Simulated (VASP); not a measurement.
# Be3Ga (P4/mmm) in VASP: further runs

One composition, Be3Ga, is run at these levels: PBE; tasks: relaxation of cell and atoms, single point.

Everything below comes from runs of VASP 6.6.1. Logs are shortened: lines on timing, memory, paths and dates and some standing lists are left out, and cuts for length are marked.

### 1 Starting point

Symmetry: P4/mmm, No. 123, tetragonal system. The conventional cell has a = 3.390 Å, b = 3.390 Å, c = 3.355 Å, α = 90.00°, β = 90.00°, γ = 90.00°. Around Be (site symmetry mmm) lie 8 Be at 2.38 to 2.40 Å and 4 Ga at 2.38 Å. Around Be (site symmetry 4/mmm) lie 8 Be at 2.38 Å and 4 Ga at 2.40 Å. Ga (site symmetry 4/mmm) has 12 Be at 2.38 to 2.40 Å as nearest neighbours.

The cell was built by a generator and needn't be a form met in nature.

### 2 Relaxation of cell and atoms, PBE

Input file INCAR:

```
  ALGO = Fast
  EDIFF = 1E-6
  EDIFFG = -0.04
  ENCUT = 600
  GGA = PE
  IBRION = 2
  ISIF = 3
  ISMEAR = 0
  LASPH = True
  LCHARG = False
  LREAL = False
  LWAVE = False
  NELM = 100
  NSW = 90
  PREC = Accurate
  SIGMA = 0.1
```

Input file KPOINTS:

```
k-points
0
Gamma
  6 6 6
```

Input file POSCAR:

```
Be3Ga
1.0
    3.3897395290      0.0000000000      0.0000000000
    0.0000000000      3.3897395290      0.0000000000
    0.0000000000      0.0000000000      3.3548977378
Be Ga
3 1
Direct
    0.0000000000      0.5000000000      0.5000000000
    0.5000000000      0.0000000000      0.5000000000
    0.5000000000      0.5000000000      0.0000000000
    0.0000000000      0.0000000000      0.0000000000
```

Potentials or basis: VASP PAW PBE potentials, release 64 (Be, Ga_d).

Run with:

```
$ cat potpaw_PBE.64/Be/POTCAR potpaw_PBE.64/Ga_d/POTCAR > POTCAR
$ mpirun -np 1 vasp_std > vasp.out
```

OUTCAR:

```text
EDIFF = 1E-6
   EDIFFG = -0.04
   ENCUT = 600
   GGA = PE
   IBRION = 2
   ISIF = 3
   ISMEAR = 0
   LASPH = True
   LREAL = False
   NELM = 100
   NSW = 90
   PREC = Accurate

 ion  position               nearest neighbor table
   1  0.000  0.500  0.500-   3 2.38   4 2.38   3 2.38   4 2.38   4 2.38   4 2.38   3 2.38   3 2.38

   2  0.500  0.000  0.500-   3 2.38   4 2.38   3 2.38   4 2.38   3 2.38   3 2.38   4 2.38   4 2.38

   3  0.500  0.500  0.000-   1 2.38   2 2.38   1 2.38   2 2.38   2 2.38   2 2.38   1 2.38   1 2.38
                             4 2.40   4 2.40   4 2.40   4 2.40
   4  0.000  0.000  0.000-   1 2.38   2 2.38   1 2.38   2 2.38   1 2.38   1 2.38   2 2.38   2 2.38
                             3 2.40   3 2.40   3 2.40   3 2.40

  LATTYP: Found a simple tetragonal cell.
 ALAT       =     3.3897395290
 C/A-ratio  =     0.9897213957

  Lattice vectors:

 A1 = (   3.3897395290,   0.0000000000,   0.0000000000)
 A2 = (   0.0000000000,   3.3897395290,   0.0000000000)
 A3 = (   0.0000000000,   0.0000000000,   3.3548977378)

Analysis of symmetry for initial positions (statically):
=====================================================================
 Subroutine PRICEL returns:
 Original cell was already a primitive cell.

 Routine SETGRP: Setting up the symmetry group for a
 simple tetragonal supercell.

 Subroutine GETGRP returns: Found 16 space group operations
 (whereof 16 operations were pure point group operations)
 out of a pool of 16 trial point group operations.

The static configuration has the point symmetry D_4h.

Analysis of symmetry for dynamics (positions and initial velocities):
=====================================================================
 Subroutine PRICEL returns:
 Original cell was already a primitive cell.

 Routine SETGRP: Setting up the symmetry group for a
 simple tetragonal supercell.

 Subroutine GETGRP returns: Found 16 space group operations
 (whereof 16 operations were pure point group operations)
 out of a pool of 16 trial point group operations.

The dynamic configuration has the point symmetry D_4h.

 Subroutine INISYM returns: Found 16 space group operations
 (whereof 16 operations are pure point group operations),
 and found     1 'primitive' translations

----------------------------------------------------------------------------------------

                                     Primitive cell

  volume of cell :      38.5489

  direct lattice vectors                    reciprocal lattice vectors
     3.389739529  0.000000000  0.000000000     0.295007918  0.000000000  0.000000000
     0.000000000  3.389739529  0.000000000     0.000000000  0.295007918  0.000000000
     0.000000000  0.000000000  3.354897738     0.000000000  0.000000000  0.298071679

  length of vectors
     3.389739529  3.389739529  3.354897738     0.295007918  0.295007918  0.298071679

  position of ions in fractional coordinates (direct lattice)
     0.000000000  0.500000000  0.500000000
     0.500000000  0.000000000  0.500000000
     0.500000000  0.500000000  0.000000000
     0.000000000  0.000000000  0.000000000

  ion indices of the primitive-cell ions
   primitive index   ion index
                 1           1
                 2           2
                 3           3
                 4           4

----------------------------------------------------------------------------------------

 KPOINTS: k-points

Automatic generation of k-mesh.
 Grid dimensions read from file:
 generate k-points for:    6    6    6

 Generating k-lattice:

  Cartesian coordinates                     Fractional coordinates (reciprocal lattice)
     0.049167986  0.000000000  0.000000000     0.166666667  0.000000000  0.000000000
     0.000000000  0.049167986  0.000000000     0.000000000  0.166666667  0.000000000
     0.000000000  0.000000000  0.049678613     0.000000000  0.000000000  0.166666667

  Length of vectors
     0.049167986  0.049167986  0.049678613

  Shift w.r.t. Gamma in fractional coordinates (k-lattice)
     0.000000000  0.000000000  0.000000000

 Subroutine IBZKPT returns following result:
 ===========================================

 Found     40 irreducible k-points:

 Following reciprocal coordinates:
            Coordinates               Weight
  0.000000  0.000000  0.000000      1.000000
  0.166667  0.000000  0.000000      4.000000
  0.333333  0.000000  0.000000      4.000000
  0.500000  0.000000  0.000000      2.000000
  0.166667  0.166667  0.000000      4.000000
  0.333333  0.166667  0.000000      8.000000
[... 16 lines left out ...]
  0.333333  0.000000  0.333333      8.000000
  0.500000  0.000000  0.333333      4.000000
 [... further k-points ...]
   k-points           NKPTS =     40   k-points in BZ     NKDIM =     40   number of bands    NBANDS=     13
   number of dos      NEDOS =    301   number of ions     NIONS =      4
   total plane-waves  NPLWV =  21952
   dimension x,y,z NGX =    28 NGY =   28 NGZ =   28
   dimension x,y,z NGXF=    56 NGYF=   56 NGZF=   56
   ions per type =               3   1
   NGX,Y,Z   is equivalent  to a cutoff of  13.73, 13.73, 13.87 a.u.
   NGXF,Y,Z  is equivalent  to a cutoff of  27.46, 27.46, 27.75 a.u.
 SYSTEM =  unknown system
   PREC   = accura    normal or accurate (medium, high low for compatibility)
   ISTART =      0    job   : 0-new  1-cont  2-samecut
   ICHARG =      2    charge: 1-file 2-atom 10-const
   ISPIN  =      1    spin polarized calculation?
   LNONCOLLINEAR =      F non collinear calculations
   LSORBIT =      F    spin-orbit coupling
   LASPH  =      T    aspherical Exc in radial PAW
   ENCUT  =  600.0 eV  44.10 Ry    6.64 a.u.   6.77  6.77  6.70*2*pi/ulx,y,z
   NELM   =    100;   NELMIN=  2; NELMDL= -5     # of ELM steps
   EDIFF  = 0.1E-05   stopping-criterion for ELM
   LREAL  =      F    real-space projection
   EDIFFG = -.4E-01   stopping-criterion for IOM
   NSW    =     90    number of steps for IOM
   IBRION =      2    ionic relax: 0-MD 1-quasi-New 2-CG
   NFREE  =      1    steps in history (QN), initial steepest desc. (CG)
   ISIF   =      3    stress and relaxation
   ISYM   =      2    0-nonsym 1-usesym 2-fastsym
   POTIM  = 0.5000    time-step for ionic-motion
   TEBEG  =    0.0;   TEEND  =   0.0 temperature during run
   PSTRESS=    0.0 pullay stress
   NELECT =      19.0000    total number of electrons
   NUPDOWN=      -1.0000    fix difference up-down
   EMIN   =  10.00;   EMAX   =-10.00  energy-range for DOS
   EFERMI =   0.00;   METHOD = LEGACY
   ISMEAR =     0;   SIGMA  =   0.10  broadening in eV -4-tet -1-fermi 0-gaus
   EFERMI_NEDOS =   21; number of points for ismear=-14 and -15
   IALGO  =     68    algorithm
   IMIX   =      4    mixing-type and parameters
     AMIX     =   0.40;   BMIX     =  1.00
     AMIX_MAG =   1.60;   BMIX_MAG =  1.00
  volume/ion in A,a.u.               =       9.64        65.04
  Fermi-wavevector in a.u.,A,eV,Ry     =   1.293169  2.443736 22.752844  1.672287
  Thomas-Fermi vector in A             =   2.424832
   LORBIT       =      0    0 simple, 1 ext, 2 COOP (PROOUT), +10 PAW based schemes
   GGA     = PE    functional components
   LHFCALC =     F    Hartree Fock is set to
   AEXX    =    0.0000 exact exchange contribution
   IVDW    =     0    specifies the selected vdW correction
   LEPSILON=     F    determine dielectric tensor
   LRPA    =     F    only Hartree local field effects (RPA)
 conjugate gradient relaxation of ions
 non-spin polarized calculation
 RMM-DIIS sequential band-by-band and
 Gauss-broadening in eV      SIGMA  =   0.10
  energy-cutoff  :      600.00
  volume of cell :       38.55
 maximum number of plane-waves:      1328
 NGX is ok and might be reduce to    28
   NGX = 13   NGY = 13   NGZ = 13

--------------------------------------- Ionic step        1  -------------------------------------------

 number of electron      19.0000011 magnetization

 Free energy of the ion-electron system (eV)
  ---------------------------------------------------
  ext. energy  EPLUGINS =         0.00000000
  ---------------------------------------------------
  free energy    TOTEN  =       -12.88602625 eV

  energy without entropy =      -12.87669514  energy(sigma->0) =      -12.88136070

------------------------ aborting loop because EDIFF is reached ----------------------------------------

  FORCE on cell =-STRESS in cart. coord.  units (eV):
  Direction    XX          YY          ZZ          XY          YZ          ZX
  --------------------------------------------------------------------------------------
  -------------------------------------------------------------------------------------
  Total        2.5445412      2.5445412      3.1016604      0.0000000      0.0000000      0.0000000
  in kB      105.7567568    105.7567568    128.9118646      0.0000000      0.0000000      0.0000000
  external PRESSURE =     113.4751261 kB  Pullay stress =       0.0000000 kB
[... 137 lines left out ...]
  energy  without entropy=      -13.0082958384  energy(sigma->0) =      -13.01087747

--------------------------------------- Ionic step        5  -------------------------------------------

 number of electron      18.9999993 magnetization

 Free energy of the ion-electron system (eV)
  ---------------------------------------------------
  ext. energy  EPLUGINS =         0.00000000
  ---------------------------------------------------
  free energy    TOTEN  =       -13.01390529 eV

  energy without entropy =      -13.00877907  energy(sigma->0) =      -13.01134218

 E-fermi :   6.9321     XC(G=0): -10.8913

 val. band max:        6.9249641464   @ k =   0.5000   0.5000   0.3333
 cond. band min:       7.0557013048   @ k =   0.1667   0.1667   0.5000
 fundamental gap:      0.1307371584
 Fermi energy:         6.9321151943

 k-point     1 :       0.0000    0.0000    0.0000
  band No.  band energies     occupation
      1      -8.2796      2.00000
      2      -8.2795      2.00000
      3      -8.1896      2.00000
      4      -8.1896      2.00000
      5      -8.1896      2.00000
      6      -4.9719      2.00000
      7       4.2865      2.00000
      8       4.2865      2.00000
      9       4.2942      2.00000
     10       8.0342      0.00000
     11       9.3291      0.00000
     12       9.3362      0.00000
     13      13.8581      0.00000
[... 353 lines left out ...]
 k-point    24 :       0.5000    0.0000    0.3333
  band No.  band energies     occupation
      1      -8.2815      2.00000
      2      -8.2504      2.00000
      3      -8.2325      2.00000
      4      -8.2196      2.00000
      5      -8.1572      2.00000
      6      -1.7476      2.00000
      7      -0.2721      2.00000
      8       2.4044      2.00000
      9       3.1678      2.00000
     10       8.8374      0.00000
     11       8.8520      0.00000
     12      11.6986      0.00000
     13      12.5766      0.00000

 [... further k-points ...]
[... 5 lines left out ...]
  --------------------------------------------------------------------------------------
  -------------------------------------------------------------------------------------
  Total        0.0387440      0.0387440      0.0754342      0.0000000      0.0000000      0.0000000
  in kB        1.4693609      1.4693609      2.8608356      0.0000000      0.0000000      0.0000000
  external PRESSURE =       1.9331858 kB  Pullay stress =       0.0000000 kB
[... 19 lines left out ...]
  FREE ENERGIE OF THE ION-ELECTRON SYSTEM (eV)
  ---------------------------------------------------
  free  energy   TOTEN  =       -13.0139052922 eV

  energy  without entropy=      -13.0087790694  energy(sigma->0) =      -13.01134218

 reached required accuracy - stopping structural energy minimisation
```

Run time: 36 s. Hardware: 1 thread of Intel Xeon 6975P-C (Granite Rapids), shared host; peak memory 0.17 GiB.

Results:

| Property | Result |
| --- | --- |
| Free energy | -13.0139 eV |
| Relaxed volume | 10.56 Å³/atom |
| Relaxed cell | a = 3.483 Å, b = 3.483 Å, c = 3.482 Å, α = 90.00°, β = 90.00°, γ = 90.00° |
| Space group after relaxing (to 0.05 Å) | Pm-3m (No. 221) |
| Energy gained by relaxing | 32.0 meV/atom |
| Ionic steps | 5 |
| Pressure after relaxing | 0.2 GPa |

Step by step:
| step | energy change (eV) | largest force (eV/Å) | pressure (GPa) | volume (Å³) |
| --- | --- | --- | --- | --- |
| 1 | 0.0000 | 0.0000 | 11.35 | 38.55 |
| 2 | -0.1273 | 0.0000 | -0.42 | 42.48 |
| 3 | -0.1275 | 0.0000 | -0.08 | 42.33 |
| 4 | -0.1274 | 0.0000 | 0.21 | 42.25 |
| 5 | -0.1279 | 0.0000 | 0.19 | 42.25 |

Final structure:
```xyz
4
Lattice="3.4833 0.0000 0.0000 0.0000 3.4833 0.0000 0.0000 0.0000 3.4818" Properties=species:S:1:pos:R:3 pbc="T T T"
Be    0.0000    1.7416    1.7409
Be    1.7416    0.0000    1.7409
Be    1.7416    1.7416    0.0000
Ga    0.0000    0.0000    0.0000
```

Caveat: the bands computed are all filled at some k points, so no gap is given.

### 3 Single point, PBE

This run uses another cell than the first one, of 10.49 Å³/atom, 1.088 times its volume.

Input file INCAR:

```
ALGO     = Normal         # electronic algorithm
EDIFF    = 1E-6           # SCF threshold, eV
ENCUT    = 520            # plane-wave cutoff, eV
GGA      = PE             # functional
ISIF     = 2              # what is computed and relaxed
ISMEAR   = 0              # smearing method
LASPH    = T              # aspherical terms in the spheres
LCHARG   = F              # write CHGCAR
LREAL    = F              # projectors in reciprocal space
LWAVE    = F              # write WAVECAR
NBANDS   = 18             # bands
NELM     = 80             # most SCF steps
PREC     = Accurate       # precision mode
SIGMA    = 0.1            # smearing width, eV
```

Input file KPOINTS:

```
k-points
0
Gamma
  14 14 14
```

Input file POSCAR:

```
Be3Ga
1.0
    3.4747944604      0.0000000000      0.0000000000
    0.0000000000      3.4747944604      0.0000000000
    0.0000000000      0.0000000000      3.4747944604
Be Ga
3 1
Direct
    0.0000000000      0.5000000000      0.5000000000
    0.5000000000      0.0000000000      0.5000000000
    0.5000000000      0.5000000000      0.0000000000
    0.0000000000      0.0000000000      0.0000000000
```

Potentials or basis: VASP PAW PBE potentials, release 64 (Be, Ga_d).

Run with:

```
$ cat potpaw_PBE.64/Be/POTCAR potpaw_PBE.64/Ga_d/POTCAR > POTCAR
$ mpirun -np 1 vasp_std > vasp.out
```

Wall time 34 s (1 thread of Intel Xeon 6975P-C (Granite Rapids), shared host); peak memory 0.21 GiB.

Results (log left out):

| Quantity | Value |
| --- | --- |
| Free energy | -13.0105 eV |
| Pressure | 0.1 GPa |
| Band gap on the k mesh | none (metal or under the smearing width) |

Levels at points of the mesh, in eV from the Fermi level:
```
           k point  band 7  band 8  band 9  band 10  band 11  band 12
(0.00, 0.00, 0.00)   -2.59   -2.59   -2.59     1.20     2.49     2.49
(0.50, 0.00, 0.00)   -8.31    0.48    0.48     0.73     0.73     2.45
(0.50, 0.50, 0.00)   -6.06   -6.06   -5.32     3.53     3.53     3.61
(0.50, 0.50, 0.50)   -4.94   -4.94   -4.33    -4.25    -0.80    -0.80
```

Follow-up:

The output of one of the VASP runs behind these results (Be3Ga, PBE, 6×6×6 mesh) holds a warning:

```
Your highest band is occupied at some k-points! Unless you are
performing a calculation for an insulator or semiconductor, without
unoccupied bands, you have included TOO FEW BANDS!! Please increase
the parameter NBANDS in file INCAR to ensure that the highest band
is unoccupied at all k-points. It is always recommended to include
a few unoccupied bands to accelerate the convergence of
molecular-dynamics runs (even for insulators or semiconductors),
since the presence of unoccupied bands improves wavefunction
prediction and helps to suppress 'band-crossings'.
```

With 13 bands the highest one wasn't always empty. A run without an empty band can't tell whether further states should be occupied, and if they should, its results are off.

So the calculation was run again with this line in the INCAR, and nothing else changed:

```
NBANDS = 19
```

The warning no longer appears.

|  | first run | second run |
| --- | --- | --- |
| energy per atom, σ → 0 (eV) | -3.2528 | -3.2527 |
| relaxed volume per atom (Å³) | 10.56 | 10.60 |
| relaxed length of the first cell vector (Å) | 3.483 | 3.492 |
| relaxed length of the third cell vector (Å) | 3.482 | 3.478 |

Here the values hardly move, which could only be known by checking.

Both runs used VASP 6.6.1, the later one in a build with local bug fixes. The second took 33 s on one core of an Intel Xeon 6975P-C, on a shared host.
